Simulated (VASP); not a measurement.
# What spin-orbit coupling changes in Sb2Ru, part 2 of 4

What does spin-orbit coupling change in Sb2Ru, and what does it cost? All runs use LDA. The start is a cell from a database of measured crystal structures.

VASP 6.6.1, plane waves and PAW; the level of theory is named at each step.

So far. Step 2 (Reference run): The pressure is -2.83 GPa and the largest force 0.222 eV/Å, so the cell is not at a minimum at these settings. Step 3 (Band structure (LDA)): There is no gap at this level; the bands overlap by 0.02 eV.

## 4. Band structure (LDA + SOC)

This step: LDA, spin-orbit coupling; plane waves and PAW (Sb, Ru_pv) (VASP 6.6.1).

The mesh alone shows little of the dispersion and can miss band extrema, so KPOINTS_OPT adds a path through the symmetry points after the self-consistent cycle. Spin-orbit coupling needs spinors and the noncollinear program, where each band holds one electron.

INCAR reads:

```
SYSTEM = Sb2Ru
PREC = Accurate
ENCUT = 400
EDIFF = 1E-06
NELM = 100
ISMEAR = -1
SIGMA = 0.05
LREAL = .FALSE.
ALGO = Normal
GGA = CA
LNONCOLLINEAR = .TRUE.
MAGMOM = 0 0 0 0 0 0 0 0 0 0 0 0 0 0 0 0 0 0
NBANDS = 60
GGA_COMPAT = .FALSE.
LASPH = .TRUE.
LSORBIT = .TRUE.
LMAXMIX = 4
LORBIT = 11
LWAVE = .FALSE.
LCHARG = .FALSE.
KPAR = 4
```

POSCAR reads:

```
Sb2Ru
1.0
    5.9514000000      0.0000000000      0.0000000000
    0.0000000000      6.6743000000      0.0000000000
    0.0000000000      0.0000000000      3.1790000000
Sb Ru
4 2
Direct
    0.1812000000      0.3590000000      0.0000000000
    0.8188000000      0.6410000000      0.0000000000
    0.6812000000      0.1410000000      0.5000000000
    0.3188000000      0.8590000000      0.5000000000
    0.0000000000      0.0000000000      0.0000000000
    0.5000000000      0.5000000000      0.5000000000
```

KPOINTS reads:

```
Automatic mesh
0
Gamma
5 4 8
0 0 0
```

KPOINTS_OPT reads:

```
Line mode
16
Line-mode
Reciprocal
  0.00000000   0.00000000   0.00000000 GAMMA
  0.00000000   0.00000000   0.50000000 X

  0.00000000   0.00000000   0.50000000 X
  0.50000000   0.00000000   0.50000000 S

  0.50000000   0.00000000   0.50000000 S
  0.50000000   0.00000000   0.00000000 Y

  0.50000000   0.00000000   0.00000000 Y
  0.00000000   0.00000000   0.00000000 GAMMA

  0.00000000   0.00000000   0.00000000 GAMMA
  0.00000000   0.50000000   0.00000000 Z

  0.00000000   0.50000000   0.00000000 Z
  0.00000000   0.50000000   0.50000000 U

  0.00000000   0.50000000   0.50000000 U
  0.50000000   0.50000000   0.50000000 R

  0.50000000   0.50000000   0.50000000 R
  0.50000000   0.50000000   0.00000000 T

  0.50000000   0.50000000   0.00000000 T
  0.00000000   0.50000000   0.00000000 Z

  0.50000000   0.00000000   0.00000000 Y
  0.50000000   0.50000000   0.00000000 T

  0.00000000   0.50000000   0.50000000 U
  0.00000000   0.00000000   0.50000000 X

  0.50000000   0.00000000   0.50000000 S
  0.50000000   0.50000000   0.50000000 R
```

The projector-augmented-wave data sets are Sb and Ru_pv (LDA family, release 64).

On the command line:

```bash
> mpirun -np 4 vasp_ncl
```

What it wrote:

```text
[... set-up lines as in an earlier step ...]
 entering main loop
       N       E                     dE             d eps       ncg     rms          rms(c)
DAV:   1     0.360244706814E+03    0.36024E+03   -0.19967E+04  6752   0.117E+03
DAV:   2    -0.184455641023E+02   -0.37869E+03   -0.36324E+03  6452   0.319E+02
DAV:   3    -0.430158308917E+02   -0.24570E+02   -0.23582E+02  6396   0.797E+01
[... 3 lines left out ...]
DAV:   7    -0.429081735757E+02    0.17038E+00   -0.96069E-01  5968   0.669E+00    0.523E+00
DAV:   8    -0.427792599906E+02    0.12891E+00   -0.49186E-01  5732   0.550E+00    0.450E-01
DAV:   9    -0.427796786283E+02   -0.41864E-03   -0.23358E-02  6280   0.827E-01    0.351E-01
DAV:  10    -0.427790339986E+02    0.64463E-03   -0.17347E-03  6212   0.276E-01    0.153E-01
DAV:  11    -0.427790014077E+02    0.32591E-04   -0.15316E-04  6260   0.805E-02    0.559E-02
DAV:  12    -0.427789997547E+02    0.16530E-05   -0.26504E-05  6120   0.306E-02    0.177E-02
DAV:  13    -0.427789986251E+02    0.11296E-05   -0.76918E-06  5936   0.166E-02    0.373E-03
DAV:  14    -0.427789986302E+02   -0.50259E-08   -0.90054E-07  3528   0.436E-03
   1 F= -.42778999E+02 E0= -.42777540E+02  d E =-.291773E-02  mag=    -0.0000    -0.0000     0.0000
 Start KPOINTS_OPT (optional k-point list driver)
k-point batch [1-45\192]
       N       E                     dE             ncg
DAV:   1     0.881405346013E+04   -0.40777E+05     6792
DAV:   2    -0.767047718433E+04   -0.16485E+05     6280
DAV:   3    -0.872274494153E+04   -0.10523E+04     6536
DAV:   4    -0.875238450832E+04   -0.29640E+02     6376
DAV:   5    -0.875330323493E+04   -0.91873E+00     7524
DAV:   6    -0.875332629956E+04   -0.23065E-01     6784
DAV:   7    -0.875332702830E+04   -0.72875E-03     7580
DAV:   8    -0.875332704927E+04   -0.20972E-04     5276
DAV:   9    -0.875332705033E+04   -0.10520E-05     3948
DAV:  10    -0.875332705053E+04   -0.20200E-06     3460
[...]
k-point batch [181-192\192]
       N       E                     dE             ncg
DAV:   1     0.398723852323E+05   -0.16679E+05     1808
DAV:   2     0.357296241217E+05   -0.41428E+04     1584
DAV:   3     0.354326706546E+05   -0.29695E+03     1792
DAV:   4     0.354242883112E+05   -0.83823E+01     1656
DAV:   5     0.354240641640E+05   -0.22415E+00     1988
DAV:   6     0.354240578147E+05   -0.63493E-02     1828
DAV:   7     0.354240576166E+05   -0.19811E-03     2004
DAV:   8     0.354240576112E+05   -0.53422E-05     1404
DAV:   9     0.354240576110E+05   -0.23612E-06     1044
```

It took 8.6 min on 4 MPI ranks of Intel Xeon Platinum 8175M at 2.50GHz (Skylake/Cascade Lake), shared host; peak memory 3 GiB; 30 min of CPU time.

From OUTCAR (step 4):

```text
 Found     45 irreducible k-points:

   k-points           NKPTS =     45   k-points in BZ     NKDIM =     45   number of bands    NBANDS=     60

   NELECT =      48.0000    total number of electrons

 E-fermi :   9.5455

 k-point     1 :       0.0000    0.0000    0.0000
  band No.  band energies     occupation
    ...
     44       8.8255      1.00000
     45       8.8704      1.00000
     46       8.8704      1.00000
     47       8.9751      0.99999
     48       8.9751      0.99999
     49      11.2821      0.00000
     50      11.2821      0.00000
     51      11.9286      0.00000
     52      11.9286      0.00000
     53      12.7321      0.00000
    ...

 k-point     2 :       0.2000    0.0000    0.0000
  band No.  band energies     occupation
    ...
     44       8.7629      1.00000
     45       8.8466      1.00000
     46       8.8466      1.00000
     47       8.9359      0.99999
     48       8.9359      0.99999
     49      11.4236      0.00000
     50      11.4236      0.00000
     51      12.2684      0.00000
     52      12.2684      0.00000
     53      12.5789      0.00000
    ...

  Total       -2.1135865     -2.5269049     -1.7226456      0.0000000      0.0000000      0.0000000
  in kB      -26.8173105    -32.0615188    -21.8570286      0.0000000      0.0000000      0.0000000
  external PRESSURE =     -26.9119526 kB  Pullay stress =       0.0000000 kB

 POSITION                                       TOTAL-FORCE (eV/Angst)
 -----------------------------------------------------------------------------------
      1.07839      2.39607      0.00000         0.156617     -0.159210      0.000000
      4.87301      4.27823      0.00000        -0.156617      0.159210      0.000000
      4.05409      0.94108      1.58950         0.156617      0.159210     -0.000000
      1.89731      5.73322      1.58950        -0.156617     -0.159210      0.000000
      0.00000      0.00000      0.00000         0.000000      0.000000      0.000000
      2.97570      3.33715      1.58950         0.000000      0.000000      0.000000
 -----------------------------------------------------------------------------------
    total drift:                               -0.000000      0.000000      0.000000

  FREE ENERGIE OF THE ION-ELECTRON SYSTEM (eV)
  ---------------------------------------------------
  free  energy   TOTEN  =       -42.7789986302 eV

  energy  without entropy=      -42.7760809024  energy(sigma->0) =      -42.77753977

 Spin-Orbit-Coupling matrix elements
 Ion:    1  E_soc:     -0.1316768
 Ion:    2  E_soc:     -0.1316768
 Ion:    3  E_soc:     -0.1316768
 Ion:    4  E_soc:     -0.1316768
 Ion:    5  E_soc:     -0.2812690
 Ion:    6  E_soc:     -0.2812690

 total charge
# of ion       s       p       d       tot
------------------------------------------
    1        1.153   1.255   0.075   2.483
    2        1.153   1.255   0.075   2.483
    3        1.153   1.255   0.075   2.483
    4        1.153   1.255   0.075   2.483
    5        0.309   6.254   6.168  12.731
    6        0.309   6.254   6.168  12.731
--------------------------------------------------
tot          5.230  17.529  12.638  35.396

 magnetization (x)
# of ion       s       p       d       tot
------------------------------------------
    1        0.000   0.000   0.000   0.000
    2        0.000   0.000   0.000   0.000
    3        0.000   0.000   0.000   0.000
    4        0.000   0.000   0.000   0.000
    5        0.000   0.000   0.000   0.000
    6        0.000   0.000   0.000   0.000
--------------------------------------------------
tot          0.000   0.000   0.000   0.000

 magnetization (y)
# of ion       s       p       d       tot
------------------------------------------
    1        0.000   0.000   0.000   0.000
    2        0.000   0.000   0.000   0.000
    3        0.000   0.000   0.000   0.000
    4        0.000   0.000   0.000   0.000
    5        0.000   0.000   0.000   0.000
    6        0.000   0.000   0.000   0.000
--------------------------------------------------
tot          0.000   0.000   0.000   0.000

 magnetization (z)
# of ion       s       p       d       tot
------------------------------------------
    1       -0.000   0.000   0.000   0.000
    2       -0.000   0.000   0.000   0.000
    3        0.000  -0.000  -0.000  -0.000
    4        0.000  -0.000  -0.000  -0.000
    5       -0.000   0.000   0.000  -0.000
    6        0.000  -0.000  -0.000   0.000
--------------------------------------------------
tot         -0.000   0.000   0.000   0.000

[... 8 parts as in an earlier step ...]

[... 5 further parts left out ...]
```

At this level the cell is under a tension of 2.7 GPa, so at these settings it is away from equilibrium.

This step gave:

| Property | Result |
| --- | --- |
| SCF cycles | 14 |
| bands | 60 |
| free energy (TOTEN) | -42.78 eV |
| energy at zero smearing | -42.78 eV |
| Fermi energy | 9.546 eV |
| pressure | -2.691 GPa |

On-site spin-orbit energy by atom:

```csv
atom,on-site spin-orbit energy (eV)
Sb1,-0.132
Sb2,-0.132
Sb3,-0.132
Sb4,-0.132
Ru5,-0.281
Ru6,-0.281
```

Electronic bands along the path, in eV, zero at the Fermi level; v1 is the highest filled band, c1 the lowest empty one:

```
          point     v4     v3     v2     v1    c1    c2    c3    c4
              Γ  -0.68  -0.68  -0.57  -0.57  1.74  1.74  2.38  2.38
0.47 of the way  -1.01  -1.01  -0.85  -0.85  0.09  0.09  1.18  1.18
              X  -0.69  -0.69  -0.69  -0.69  0.57  0.57  0.57  0.57
0.53 of the way  -0.66  -0.66  -0.66  -0.66  0.74  0.74  0.76  0.76
              S  -0.98  -0.98  -0.94  -0.94  0.95  0.95  0.99  0.99
0.53 of the way  -0.60  -0.60  -0.54  -0.54  1.59  1.59  1.67  1.67
              Y  -0.72  -0.72  -0.72  -0.72  2.79  2.79  2.79  2.79
0.53 of the way  -0.70  -0.70  -0.61  -0.61  1.94  1.94  2.83  2.83
              Γ  -0.68  -0.68  -0.57  -0.57  1.74  1.74  2.38  2.38
0.53 of the way  -0.65  -0.65  -0.61  -0.61  1.87  1.87  2.30  2.30
              Z  -0.52  -0.52  -0.52  -0.52  2.31  2.31  2.31  2.31
0.53 of the way  -0.30  -0.30  -0.28  -0.28  0.67  0.67  0.70  0.70
              U  -0.20  -0.20  -0.12  -0.12  0.47  0.47  0.53  0.53
0.47 of the way  -0.43  -0.43  -0.41  -0.41  0.55  0.55  0.60  0.60
              R   0.02   0.02   0.02   0.02  0.62  0.62  0.62  0.62
0.47 of the way  -0.53  -0.53  -0.53  -0.53  0.63  0.63  0.63  0.63
              T  -0.64  -0.64  -0.64  -0.64  1.35  1.35  1.35  1.35
0.47 of the way  -0.68  -0.68  -0.68  -0.68  1.77  1.77  1.77  1.77
              Z  -0.52  -0.52  -0.52  -0.52  2.31  2.31  2.31  2.31
      jump to Y  -0.72  -0.72  -0.72  -0.72  2.79  2.79  2.79  2.79
0.47 of the way  -0.68  -0.68  -0.68  -0.68  2.17  2.17  2.17  2.17
              T  -0.64  -0.64  -0.64  -0.64  1.35  1.35  1.35  1.35
      jump to U  -0.20  -0.20  -0.12  -0.12  0.47  0.47  0.53  0.53
0.47 of the way  -0.93  -0.93  -0.90  -0.90  0.55  0.55  0.57  0.57
              X  -0.69  -0.69  -0.69  -0.69  0.57  0.57  0.57  0.57
      jump to S  -0.98  -0.98  -0.94  -0.94  0.95  0.95  0.99  0.99
```

Of the projections kept (Sb, Ru), the largest for each band there; the rest of the weight can lie on other orbitals:

```csv
point,v4,v3,v2,v1,c1,c2,c3,c4
Γ,Ru 0.98,Ru 0.98,Ru 0.98,Ru 0.98,Ru 0.82,Ru 0.82,Sb 0.92,Sb 0.92
X,Ru 0.81,Ru 0.81,Ru 0.81,Ru 0.81,Ru 0.88,Ru 0.88,Ru 0.88,Ru 0.88
S,Ru 0.87,Ru 0.87,Ru 0.87,Ru 0.87,Ru 0.92,Ru 0.92,Ru 0.91,Ru 0.91
Y,Ru 0.97,Ru 0.97,Ru 0.97,Ru 0.97,Sb 0.67,Sb 0.67,Sb 0.67,Sb 0.67
Γ,Ru 0.98,Ru 0.98,Ru 0.98,Ru 0.98,Ru 0.82,Ru 0.82,Sb 0.92,Sb 0.92
Z,Ru 0.76,Ru 0.76,Ru 0.76,Ru 0.76,Sb 0.56,Sb 0.56,Sb 0.56,Sb 0.56
```

Force by atom:

```
atom  x (eV/Å)  y (eV/Å)  z (eV/Å)   size
 Sb1     0.157    -0.159     0.000  0.223
 Sb2    -0.157     0.159     0.000  0.223
 Sb3     0.157     0.159     0.000  0.223
 Sb4    -0.157    -0.159     0.000  0.223
 Ru5     0.000     0.000     0.000  0.000
 Ru6     0.000     0.000     0.000  0.000
```

There is no gap at this level: valence and conduction bands touch or overlap by little. Without the coupling there was no gap either. The run took 3.8 times the core time, with 60 spinor bands against 40.

## 5. Total and projected DOS (LDA)

This step: LDA; plane waves and PAW (Sb, Ru_pv) (VASP 6.6.1).

Here the states are counted by energy and projected on the atoms.

INCAR reads:

```
SYSTEM = Sb2Ru
PREC = Accurate
ENCUT = 400
EDIFF = 1E-06
NELM = 100
ISMEAR = -5
SIGMA = 0.05
LREAL = .FALSE.
ALGO = Normal
GGA = CA
NBANDS = 40
LASPH = .TRUE.
LORBIT = 11
LWAVE = .FALSE.
LCHARG = .FALSE.
KPAR = 4
NEDOS = 2001
```

POSCAR is that of step 4.

KPOINTS is that of step 4.

On the command line:

```bash
> mpirun -np 4 vasp_std
```

What it wrote:

```text
[... set-up lines as in an earlier step ...]
 entering main loop
       N       E                     dE             d eps       ncg     rms          rms(c)
DAV:   1     0.310640313080E+03    0.31064E+03   -0.19405E+04  4152   0.869E+02
DAV:   2    -0.284391382209E+02   -0.33908E+03   -0.32112E+03  4232   0.253E+02
DAV:   3    -0.430007653498E+02   -0.14562E+02   -0.14250E+02  4336   0.535E+01
DAV:   4    -0.432134229104E+02   -0.21266E+00   -0.21245E+00  4192   0.707E+00
DAV:   5    -0.432197933414E+02   -0.63704E-02   -0.63700E-02  4872   0.125E+00    0.139E+01
DAV:   6    -0.425286299158E+02    0.69116E+00   -0.11733E+00  4096   0.735E+00    0.542E+00
DAV:   7    -0.423762187963E+02    0.15241E+00   -0.43537E-01  4008   0.513E+00    0.461E+00
DAV:   8    -0.422367671690E+02    0.13945E+00   -0.34691E-01  4056   0.430E+00    0.436E-01
DAV:   9    -0.422364401578E+02    0.32701E-03   -0.17965E-02  4432   0.612E-01    0.279E-01
DAV:  10    -0.422359467529E+02    0.49340E-03   -0.13117E-03  4664   0.194E-01    0.100E-01
DAV:  11    -0.422359296730E+02    0.17080E-04   -0.97096E-05  4104   0.554E-02    0.279E-02
DAV:  12    -0.422359258996E+02    0.37735E-05   -0.14356E-05  4144   0.208E-02    0.612E-03
DAV:  13    -0.422359260400E+02   -0.14046E-06   -0.16106E-06  3256   0.520E-03
   1 F= -.42235926E+02 E0= -.42235926E+02  d E =0.000000E+00
```

The job ended after 43 s (4 MPI ranks; peak memory 1 GiB; 2.5 min of CPU time).

OUTCAR, selected parts (step 5):

```text
   NELECT =      48.0000    total number of electrons

 E-fermi :   9.4623

 k-point     1 :       0.0000    0.0000    0.0000
  band No.  band energies     occupation
    ...
     20       7.8153      2.00000
     21       8.3691      2.00000
     22       8.8453      2.00000
     23       8.8829      2.00000
     24       8.9179      2.00000
     25      11.2805      0.00000
     26      11.9319      0.00000
     27      13.0387      0.00000
     28      13.4860      0.00000
     29      14.1185      0.00000
    ...

  Total       -2.1961719     -2.5683244     -1.8914630      0.0000000      0.0000000      0.0000000
  in kB      -27.8651585    -32.5870516    -23.9989943      0.0000000      0.0000000      0.0000000
  external PRESSURE =     -28.1504014 kB  Pullay stress =       0.0000000 kB

 POSITION                                       TOTAL-FORCE (eV/Angst)
 -----------------------------------------------------------------------------------
      1.07839      2.39607      0.00000         0.146704     -0.164810      0.000000
      4.87301      4.27823      0.00000        -0.146704      0.164810     -0.000000
      4.05409      0.94108      1.58950         0.146704      0.164810      0.000000
      1.89731      5.73322      1.58950        -0.146704     -0.164810     -0.000000
      0.00000      0.00000      0.00000         0.000000      0.000000      0.000000
      2.97570      3.33715      1.58950         0.000000      0.000000      0.000000
 -----------------------------------------------------------------------------------
    total drift:                               -0.000000      0.000000     -0.000000

  FREE ENERGIE OF THE ION-ELECTRON SYSTEM (eV)
  ---------------------------------------------------
  free  energy   TOTEN  =       -42.2359260400 eV

  energy  without entropy=      -42.2359260400  energy(sigma->0) =      -42.23592604

[... 9 parts as in an earlier step ...]

[... 8 further parts left out ...]
```

This step gave:

| Item | Value |
| --- | --- |
| SCF cycles | 13 |
| bands | 40 |
| free energy (TOTEN) | -42.24 eV |
| Fermi energy | 9.462 eV |
| pressure | -2.815 GPa |

The density of states has structure finer than the step of the table below, so its rows give means over 0.5 eV, whole bins alone (the curve runs from -12.0 to 3.27 eV). Peaks (eV: height): total -2.57: 7.23, -1.70: 12.2, -1.44: 12.2, -0.56: 11.2; Ru d -1.70: 7.23, -1.44: 6.82, -0.56: 6.16, 0.66: 2.86; Sb p -4.75: 1.22, -1.70: 1.28, -1.44: 1.34, -0.39: 1.69; Sb s -9.19: 2.27, -7.88: 1.25, 2.05: 0.433; Ru p -2.39: 0.141, -1.44: 0.285, -0.82: 0.150, -0.48: 0.261.

States under -12.0 eV and over 3.3 eV are left out. Table of density of states by energy, zero at the valence-band top; means over each step; values in states/eV/cell:

```
energy (eV)   total     Ru d    Sb p     Sb s     Ru p     Ru s     Sb d
      -11.5   0.978  0.00417  0.0145    0.464  0.00745   0.0387   4.8e-5
      -11.0    1.43   0.0136  0.0283    0.701   0.0165   0.0360   6.1e-4
      -10.5    1.56   0.0321  0.0362    0.783   0.0175   0.0280   8.0e-4
      -10.0    1.52   0.0464  0.0365    0.774   0.0154   0.0314  0.00155
       -9.5    2.98    0.118  0.0585     1.58   0.0346   0.0615  0.00601
       -9.0    2.80    0.114  0.0548     1.51   0.0453   0.0474  0.00591
       -8.5    1.50   0.0905  0.0390    0.800   0.0241   0.0260  0.00253
       -8.0    1.95    0.163  0.0531     1.05   0.0285   0.0274  0.00350
       -7.5   0.762   0.0494  0.0213    0.419   0.0160  0.00812  0.00136
       -7.0  1.5e-4        0       0        0        0        0        0
       -6.5       0        0       0        0        0        0        0
       -6.0  9.7e-5   1.3e-5  2.5e-5        0        0   8.4e-6        0
       -5.5   0.664   0.0885   0.170   0.0125  0.00659   0.0307  0.00152
       -5.0    3.43    0.530   0.855   0.0787   0.0400    0.160   0.0115
       -4.5    3.96    0.765   0.953    0.102   0.0540    0.181   0.0164
       -4.0    3.92     1.09   0.896   0.0987   0.0532    0.126   0.0198
       -3.5    4.39     1.69   0.890   0.0882   0.0564   0.0834   0.0302
       -3.0    5.29     2.20    1.01   0.0734   0.0834   0.0763   0.0498
       -2.5    6.38     2.87    1.04    0.105    0.116   0.0825   0.0765
       -2.0    6.15     3.20   0.835   0.0981    0.106   0.0589   0.0751
       -1.5    9.30     5.37    1.00    0.101    0.177   0.0460    0.125
       -1.0    4.68     2.47   0.653   0.0513    0.113   0.0288   0.0650
       -0.5    7.35     3.60    1.26   0.0847    0.190   0.0238    0.102
        0.0   0.408    0.139   0.102  0.00577   0.0139  0.00113  0.00505
        0.5    2.02     1.34   0.211   0.0492   0.0128   0.0106   0.0116
        1.0    2.36     1.26   0.380   0.0941   0.0231   0.0247   0.0167
        1.5    1.81    0.736   0.339    0.149   0.0229   0.0229   0.0262
        2.0    4.17     1.66   0.750    0.320   0.0436   0.0667   0.0917
        2.5    3.82     1.19   0.850    0.234   0.0489   0.0625    0.115
        3.0    3.91    0.941   0.985    0.196   0.0752   0.0790    0.149
```

Force by atom:

| atom | x (eV/Å) | y (eV/Å) | z (eV/Å) | size |
| --- | --- | --- | --- | --- |
| Sb1 | 0.147 | -0.165 | 0.000 | 0.221 |
| Sb2 | -0.147 | 0.165 | 0.000 | 0.221 |
| Sb3 | 0.147 | 0.165 | 0.000 | 0.221 |
| Sb4 | -0.147 | -0.165 | 0.000 | 0.221 |
| Ru5 | 0.000 | 0.000 | 0.000 | 0.000 |
| Ru6 | 0.000 | 0.000 | 0.000 | 0.000 |

## Correction: a gap that belongs to the k mesh

The gap of the density-of-states run in step 5 is read on a 5×4×8 mesh. A mesh only samples the bands, so where they touch or overlap between its points it shows a gap that is too wide, or isn't there at all.

The rerun has a denser mesh, with multiples of six so that it holds the zone's halves and thirds. Changes to INCAR:

```diff
-KPAR = 4
+KPAR = 1
```

KPOINTS:

```
Automatic mesh
0
Gamma
24 18 36
0 0 0
```

VASP rounds the bands to 48 for these ranks. Started by `mpirun -np 16 vasp_std`, it ends with:

```text
DAV:  11    -0.422350841787E+02    0.10413E-04   -0.65238E-05284464   0.299E-02    0.160E-02
DAV:  12    -0.422350819832E+02    0.21955E-05   -0.11227E-05294528   0.123E-02    0.375E-03
DAV:  13    -0.422350820955E+02   -0.11234E-06   -0.87055E-07196192   0.420E-03
   1 F= -.42235082E+02 E0= -.42235082E+02  d E =0.000000E+00
```

The runs side by side:

| run | k mesh | gap (eV) | wall time |
| --- | --- | --- | --- |
| first run | 5×4×8 | 0.119 | 43 s |
| the same again | 5×4×8 | 0.119 | 14 s |
| test | 12×6×12 | 0.000 | 43 s |
| test | 18×12×24 | 0.000 | 3.6 min |
| rerun | 24×18×36 | 0.000 | 23 min |

The last step of the series changes these results by at most 0.001 eV, which is about how well the rerun is converged in this setting. The first run was on 4 MPI ranks of Intel Xeon Platinum 8175M at 2.50GHz (Skylake/Cascade Lake), shared host. The new runs used another build of VASP 6.6.1, on 16 MPI ranks of AMD EPYC (Zen 3) in a virtual machine, shared host.

The gap goes from 0.119 to 0.000 eV. So there is no gap. The new values replace the first ones. The other numbers above are still those of the first settings.

[end of part 2 of 4]

[Lines on the potential files, build, host, timing and source positions are cut from VASP's logs without a mark.]

[Logs are printed without paths, hosts, clocks, repeated set-up lines and the standing remarks that a program may print on its own settings, such as how far it seeks lower states.]

[Hosts, paths, dates, database ids (printed as entryN), source tags and the programs' standing remarks are cut or masked in the printed files.]

[In band tables of VASP the shares of atoms and orbitals are scaled to a sum of 1 inside the atoms' spheres.]
